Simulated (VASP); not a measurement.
# SnO2 (Fm-3m) in VASP: G0W0 quasiparticle levels with LDA

Aim: the G0W0 quasiparticle levels of SnO2 with LDA.

All numbers are computed with VASP 6.6.1; they aren't measurements. Logs are shortened: lines on timing, memory, paths and dates and some standing lists are left out, and cuts for length are marked.

## Step 1: The cell of the first run

The structure is cubic, space group Fm-3m (No. 225). Conventional cell: a = 5.067 Å, b = 5.067 Å, c = 5.067 Å, α = 90.00°, β = 90.00°, γ = 90.00°. Sn (site symmetry m-3m) has 8 O at 2.19 Å within 2.9 Å. Within 2.9 Å of O (site symmetry -43m) lie 4 Sn at 2.19 Å and 6 O at 2.53 Å.

## Step 2: G0W0 quasiparticle levels, LDA

Input file POSCAR:

```
SnO2
1.0
    0.0000000000      2.5334669704      2.5334669704
    2.5334669704      0.0000000000      2.5334669704
    2.5334669704      2.5334669704      0.0000000000
Sn O
1 2
Direct
    0.0000000000      0.0000000000      0.0000000000
    0.2500000000      0.2500000000      0.2500000000
    0.7500000000      0.7500000000      0.7500000000
```

Input file INCAR.step1:

```
SYSTEM = SnO2
ALGO = Normal ; EDIFF = 1E-8
ENCUT = 500 ; ISMEAR = 0
LASPH = .True. ; LCHARG = .False.
LREAL = .False. ; LWAVE = .True.
NELM = 100 ; PREC = Accurate
SIGMA = 0.01
```

Input file INCAR.step2:

```
SYSTEM = SnO2
ALGO = Exact ; EDIFF = 1E-8
ENCUT = 500 ; ISMEAR = 0
ISTART = 1 ; LASPH = .True.
LCHARG = .False. ; LOPTICS = .True.
LREAL = .False. ; LWAVE = .True.
NBANDS = 103 ; NELM = 1
PREC = Accurate ; SIGMA = 0.01
```

Input file INCAR.step3:

```
SYSTEM = SnO2
ALGO = EVGW0 ; EDIFF = 1E-8
ENCUT = 500 ; ENCUTGW = 60.0
ISMEAR = 0 ; ISTART = 1
LASPH = .True. ; LCHARG = .False.
LREAL = .False. ; LWAVE = .False.
NBANDS = 103 ; NBANDSGW = 21
NELMGW = 1 ; NOMEGA = 48
PREC = Accurate ; PRECFOCK = Fast
SIGMA = 0.01
```

Input file KPOINTS:

```
k-points
0
Gamma
  4 4 4
  0 0 0
```

Potentials or basis: VASP PAW LDA potentials, release 64 (Sn_d_GW, O_GW).

The run is started by

```
$ cat potpaw_LDA.64/Sn_d_GW/POTCAR potpaw_LDA.64/O_GW/POTCAR > POTCAR
$ cp INCAR.step1 INCAR
$ mpirun -np 1 vasp_std > vasp.out
$ cp INCAR.step2 INCAR
$ mpirun -np 1 vasp_std > vasp.out
$ cp INCAR.step3 INCAR
$ mpirun -np 1 vasp_std > vasp.out
```

OUTCAR:

```text
SYSTEM = SnO2
   EDIFF = 1E-8
   ENCUT = 500
   ENCUTGW = 60.0
   ISMEAR = 0
   ISTART = 1
   LASPH = .True.
   LREAL = .False.
   NELMGW = 1
   PREC = Accurate
   PRECFOCK = Fast

 ion  position               nearest neighbor table
   1  0.000  0.000  0.000-   3 2.19   3 2.19   3 2.19   2 2.19   3 2.19   2 2.19   2 2.19   2 2.19

   2  0.250  0.250  0.250-   1 2.19   1 2.19   1 2.19   1 2.19
   3  0.750  0.750  0.750-   1 2.19   1 2.19   1 2.19   1 2.19

  LATTYP: Found a face centered cubic cell.
 ALAT       =     5.0669339408

  Lattice vectors:

 A1 = (   0.0000000000,   2.5334669704,   2.5334669704)
 A2 = (   2.5334669704,   0.0000000000,   2.5334669704)
 A3 = (   2.5334669704,   2.5334669704,   0.0000000000)

Analysis of symmetry for initial positions (statically):
=====================================================================
 Subroutine PRICEL returns:
 Original cell was already a primitive cell.

 Routine SETGRP: Setting up the symmetry group for a
 face centered cubic supercell.

 Subroutine GETGRP returns: Found 48 space group operations
 (whereof 48 operations were pure point group operations)
 out of a pool of 48 trial point group operations.

The static configuration has the point symmetry O_h .

Analysis of symmetry for dynamics (positions and initial velocities):
=====================================================================
 Subroutine PRICEL returns:
 Original cell was already a primitive cell.

 Routine SETGRP: Setting up the symmetry group for a
 face centered cubic supercell.

 Subroutine GETGRP returns: Found 48 space group operations
 (whereof 48 operations were pure point group operations)
 out of a pool of 48 trial point group operations.

The dynamic configuration has the point symmetry O_h .

 Subroutine INISYM returns: Found 48 space group operations
 (whereof 48 operations are pure point group operations),
 and found     1 'primitive' translations

----------------------------------------------------------------------------------------

                                     Primitive cell

  volume of cell :      32.5219

  direct lattice vectors                    reciprocal lattice vectors
     0.000000000  2.533466970  2.533466970    -0.197358010  0.197358010  0.197358010
     2.533466970  0.000000000  2.533466970     0.197358010 -0.197358010  0.197358010
     2.533466970  2.533466970  0.000000000     0.197358010  0.197358010 -0.197358010

  length of vectors
     3.582863349  3.582863349  3.582863349     0.341834101  0.341834101  0.341834101

  position of ions in fractional coordinates (direct lattice)
     0.000000000  0.000000000  0.000000000
     0.250000000  0.250000000  0.250000000
     0.750000000  0.750000000  0.750000000

  ion indices of the primitive-cell ions
   primitive index   ion index
                 1           1
                 2           2
                 3           3

----------------------------------------------------------------------------------------

 KPOINTS: k-points

Automatic generation of k-mesh.
 Grid dimensions read from file:
 generate k-points for:    4    4    4

 Generating k-lattice:

  Cartesian coordinates                     Fractional coordinates (reciprocal lattice)
    -0.049339503  0.049339503  0.049339503     0.250000000  0.000000000  0.000000000
     0.049339503 -0.049339503  0.049339503     0.000000000  0.250000000  0.000000000
     0.049339503  0.049339503 -0.049339503     0.000000000  0.000000000  0.250000000

  Length of vectors
     0.085458525  0.085458525  0.085458525

  Shift w.r.t. Gamma in fractional coordinates (k-lattice)
     0.000000000  0.000000000  0.000000000

 Subroutine IBZKPT returns following result:
 ===========================================

 Found      8 irreducible k-points:

 Following reciprocal coordinates:
            Coordinates               Weight
  0.000000  0.000000  0.000000      1.000000
  0.250000  0.000000  0.000000      8.000000
  0.500000  0.000000  0.000000      4.000000
  0.250000  0.250000  0.000000      6.000000
  0.500000  0.250000  0.000000     24.000000
 -0.250000  0.250000  0.000000     12.000000
  0.500000  0.500000  0.000000      3.000000
 -0.250000  0.500000  0.250000      6.000000
   k-points           NKPTS =      8   k-points in BZ     NKDIM =     64   number of bands    NBANDS=    103
   number of dos      NEDOS =    301   number of ions     NIONS =      3
   total plane-waves  NPLWV =  21952
   dimension x,y,z NGX =    28 NGY =   28 NGZ =   28
   dimension x,y,z NGXF=    56 NGYF=   56 NGZF=   56
   ions per type =               1   2
   NGX,Y,Z   is equivalent  to a cutoff of  12.99, 12.99, 12.99 a.u.
   NGXF,Y,Z  is equivalent  to a cutoff of  25.98, 25.98, 25.98 a.u.
 SYSTEM =  SnO2
   PREC   = accura    normal or accurate (medium, high low for compatibility)
   ISTART =      1    job   : 0-new  1-cont  2-samecut
   ICHARG =      0    charge: 1-file 2-atom 10-const
   ISPIN  =      1    spin polarized calculation?
   LNONCOLLINEAR =      F non collinear calculations
   LSORBIT =      F    spin-orbit coupling
   LASPH  =      T    aspherical Exc in radial PAW
   ENCUT  =  500.0 eV  36.75 Ry    6.06 a.u.   6.53  6.53  6.53*2*pi/ulx,y,z
   NELM   =     60;   NELMIN=  2; NELMDL=  0     # of ELM steps
   EDIFF  = 0.1E-07   stopping-criterion for ELM
   LREAL  =      F    real-space projection
   EDIFFG = 0.1E-06   stopping-criterion for IOM
   NSW    =      0    number of steps for IOM
   IBRION =     -1    ionic relax: 0-MD 1-quasi-New 2-CG
   NFREE  =      0    steps in history (QN), initial steepest desc. (CG)
   ISIF   =      0    stress and relaxation
   ISYM   =      3    0-nonsym 1-usesym 2-fastsym
   POTIM  = 0.5000    time-step for ionic-motion
   TEBEG  =    0.0;   TEEND  =   0.0 temperature during run
   PSTRESS=    0.0 pullay stress
   NELECT =      26.0000    total number of electrons
   NUPDOWN=      -1.0000    fix difference up-down
   EMIN   =  10.00;   EMAX   =-10.00  energy-range for DOS
   EFERMI =   0.00;   METHOD = LEGACY
   ISMEAR =     0;   SIGMA  =   0.01  broadening in eV -4-tet -1-fermi 0-gaus
   EFERMI_NEDOS =   21; number of points for ismear=-14 and -15
   IALGO  =     38    algorithm
   IMIX   =      4    mixing-type and parameters
     AMIX     =   0.40;   BMIX     =  1.00
     AMIX_MAG =   1.60;   BMIX_MAG =  1.00
  volume/ion in A,a.u.               =      10.84        73.16
  Fermi-wavevector in a.u.,A,eV,Ry     =   1.519407  2.871262 31.410365  2.308597
  Thomas-Fermi vector in A             =   2.628397
   LORBIT       =      0    0 simple, 1 ext, 2 COOP (PROOUT), +10 PAW based schemes
   GGA     = CA    functional components
   LHFCALC =     T    Hartree Fock is set to
   PRECFOCK=fast      Normal, Fast or Accurate (Low or Medium for compatibility)
   ENCUT4O =  -1.0   cutoff for four orbital integrals eV
   NKREDX  =     1    reduce k-point grid by
   NKREDY  =     1    reduce k-point grid by
   NKREDZ  =     1    reduce k-point grid by
   AEXX    =    1.0000 exact exchange contribution
   HFSCREEN=    0.0000 screening length (either q_TF or 0.3 A-1)
   HFSCREENC=   0.0000 screening length for correlation (either q_TF or 0.3 A-1)
   ENCUTFOCK=  -1.0 apply spherical cutoff to Coloumb kernel
   IVDW    =     0    specifies the selected vdW correction
   LEPSILON=     F    determine dielectric tensor
   LRPA    =     F    only Hartree local field effects (RPA)
   LRPAFORCE           =     F    calculate RPA forces
   ENCUTGW             =  60.0    cutoff for response function in eV
   ENCUTGWSOFT         =  48.0    soft cutoff for Coulomb kernel in GW response function in eV
   ENCUTLF             =  -1.0    cutoff for local field effects
   NELMGW              =     1    number of iterations in solving QP/BSE equation
   NELMHF              =     1    number of iterations in the inner HF iteration
   NKREDLFX            =     1    NKREDLFY  =   1   NKREDLFZ  =   1
 non-spin polarized calculation
 Gauss-broadening in eV      SIGMA  =   0.01
  energy-cutoff  :      500.00
  volume of cell :       32.52
 maximum number of plane-waves:       869
 NGX is ok and might be reduce to    28
   NGX = 13   NGY = 13   NGZ = 13
 maximum number of plane-waves:        40
 NGX is ok and might be reduce to    10

 QP shifts <psi_nk| G(iteration)W_0 |psi_nk>: iteration 1
 for sc-GW calculations column KS-energies equals QP-energies in previous step
 and V_xc(KS)=  KS-energies - (<T + V_ion + V_H > + <T+V_H+V_ion>^1  + <V_x>^1)

 k-point   1 :       0.0000    0.0000    0.0000
  band No.  KS-energies  QP-energies   sigma(KS)   V_xc(KS)     V^pw_x(r,r')   Z            occupation Imag(sigma)

      1     -14.6887     -17.4628     -21.1452     -17.4181     -27.2244       0.7443       2.0000       0.5362
      2     -14.6887     -17.4628     -21.1452     -17.4181     -27.2244       0.7443       2.0000       0.5362
      3     -14.6887     -17.4628     -21.1452     -17.4181     -27.2244       0.7443       2.0000       0.5362
      4     -14.5167     -17.2376     -21.0918     -17.4243     -26.9721       0.7419       2.0000       0.3905
      5     -14.5167     -17.2376     -21.0918     -17.4243     -26.9721       0.7419       2.0000       0.3905
      6     -13.7455     -14.8597     -19.1383     -17.4139     -29.0756       0.6462       2.0000       1.4733
[... 13 lines left out ...]
     20      20.8911      21.8391     -10.4693     -11.6707      -5.0242       0.7890       0.0000      -0.1900
     21      27.7369      29.3738     -11.1922     -13.2875      -4.6909       0.7813       0.0000      -0.7745

 k-point   2 :       0.2500    0.0000    0.0000
  band No.  KS-energies  QP-energies   sigma(KS)   V_xc(KS)     V^pw_x(r,r')   Z            occupation Imag(sigma)

      1     -14.9264     -17.5108     -20.9668     -17.4454     -27.5404       0.7339       2.0000       0.6195
      2     -14.6506     -17.4281     -21.1600     -17.4330     -27.2147       0.7452       2.0000       0.5172
      3     -14.6506     -17.4281     -21.1600     -17.4330     -27.2147       0.7452       2.0000       0.5172
      4     -14.5112     -17.2422     -21.1045     -17.4318     -26.9962       0.7436       2.0000       0.3987
      5     -14.5112     -17.2422     -21.1045     -17.4318     -26.9962       0.7436       2.0000       0.3987
      6     -13.0313     -14.2856     -19.7143     -17.7699     -29.2867       0.6450       2.0000       1.3173
[... 13 lines left out ...]
     20      21.6570      22.6582      -9.9039     -11.2038      -3.7837       0.7702       0.0000      -0.4490
     21      25.8247      27.0304     -10.2503     -11.7498      -4.1183       0.8041       0.0000      -0.6498
[... 108 lines left out ...]
      5     -14.4679     -17.2032     -21.1296     -17.4589     -27.0144       0.7452       2.0000       0.3934
      6     -11.8657     -13.2893     -20.9109     -18.7580     -30.4478       0.6612       2.0000       1.2067
[... 13 lines left out ...]
     20      23.4583      24.5459     -11.7462     -13.1345      -6.0217       0.7834       0.0000      -0.3191
     21      24.8513      26.0468      -9.8628     -11.3647      -4.0904       0.7960       0.0000      -0.3769

 k-point   8 :      -0.2500    0.5000    0.2500
  band No.  KS-energies  QP-energies   sigma(KS)   V_xc(KS)     V^pw_x(r,r')   Z            occupation Imag(sigma)

      1     -14.9644     -17.5113     -20.9818     -17.4950     -27.6533       0.7304       2.0000       0.6182
      2     -14.9644     -17.5113     -20.9818     -17.4950     -27.6533       0.7304       2.0000       0.6182
      3     -14.5658     -17.2817     -21.0335     -17.3710     -26.9334       0.7416       2.0000       0.4140
      4     -14.5085     -17.2971     -21.2676     -17.5245     -27.2832       0.7450       2.0000       0.4722
      5     -14.4987     -17.2271     -21.1011     -17.4326     -26.9908       0.7437       2.0000       0.4006
      6     -10.6896     -12.3915     -21.6615     -19.2110     -30.4227       0.6945       2.0000       1.0471
[... 13 lines left out ...]
     20      24.2309      25.6057     -11.4349     -13.1987      -5.6372       0.7795       0.0000      -0.3133
     21      24.2309      25.6057     -11.4349     -13.1987      -5.6372       0.7795       0.0000      -0.3133
```

It took 5.4 min on 1 thread of Intel Xeon Platinum 8259CL at 2.50GHz (Skylake/Cascade Lake), shared host; peak memory 0.31 GiB.

Results:

* Quasiparticle gap: 0.87 eV
* Least direct quasiparticle gap: 2.40 eV
* Band gap of the starting levels on the mesh: 0.21 eV
* Least direct gap of the starting levels on the mesh: 1.64 eV

Caveat: the k points lie up to 0.54 Å⁻¹ apart; screening cutoff and mesh are small and nothing is extrapolated, so the quasiparticle values aren't converged; the structure was generated, so it needn't be the stable form of SnO2; spin-orbit coupling is left out, which moves the levels of the heavy elements.

A closer look at the VASP input:

The output of the VASP run above holds a warning:

```
Automatic setting of frequency mesh for GW failed. Frequency mesh
properly not suitable for determining QP energies. Consider
increasing number of kpoints.
```

The frequency grid, with NOMEGA = 48 and OMEGAMAX left to VASP, is too coarse for a Kohn–Sham gap of 0.21 eV. The warning speaks of k-points, but it appears when OMEGAMAX/NOMEGA is more than about half the Kohn–Sham gap, and a denser frequency grid ends it on the same k mesh.

So the calculation was run again with these lines in the INCAR, and nothing else changed:

```
NOMEGA = 320
OMEGAMAX = 30
```

The warning no longer appears. A third run, with NOMEGA = 480, tests whether that is enough.

|  | first run | second run | third run |
| --- | --- | --- | --- |
| quasiparticle gap (eV) | 0.87 | 0.87 | 0.86 |
| least direct quasiparticle gap (eV) | 2.40 | 2.38 | 2.38 |

Here the coarse grid did little harm: the three values of the gap lie within 0.01 eV, and those of the direct gap within 0.02 eV. That could only be known by checking. The k mesh, the bands and the response cutoff are unchanged, so this says nothing about their convergence.

All runs used VASP 6.6.1, the later ones in a build with local bug fixes that don't change this comparison. The second took 96 s on one core of an Intel Xeon 6975P-C, on a shared host.
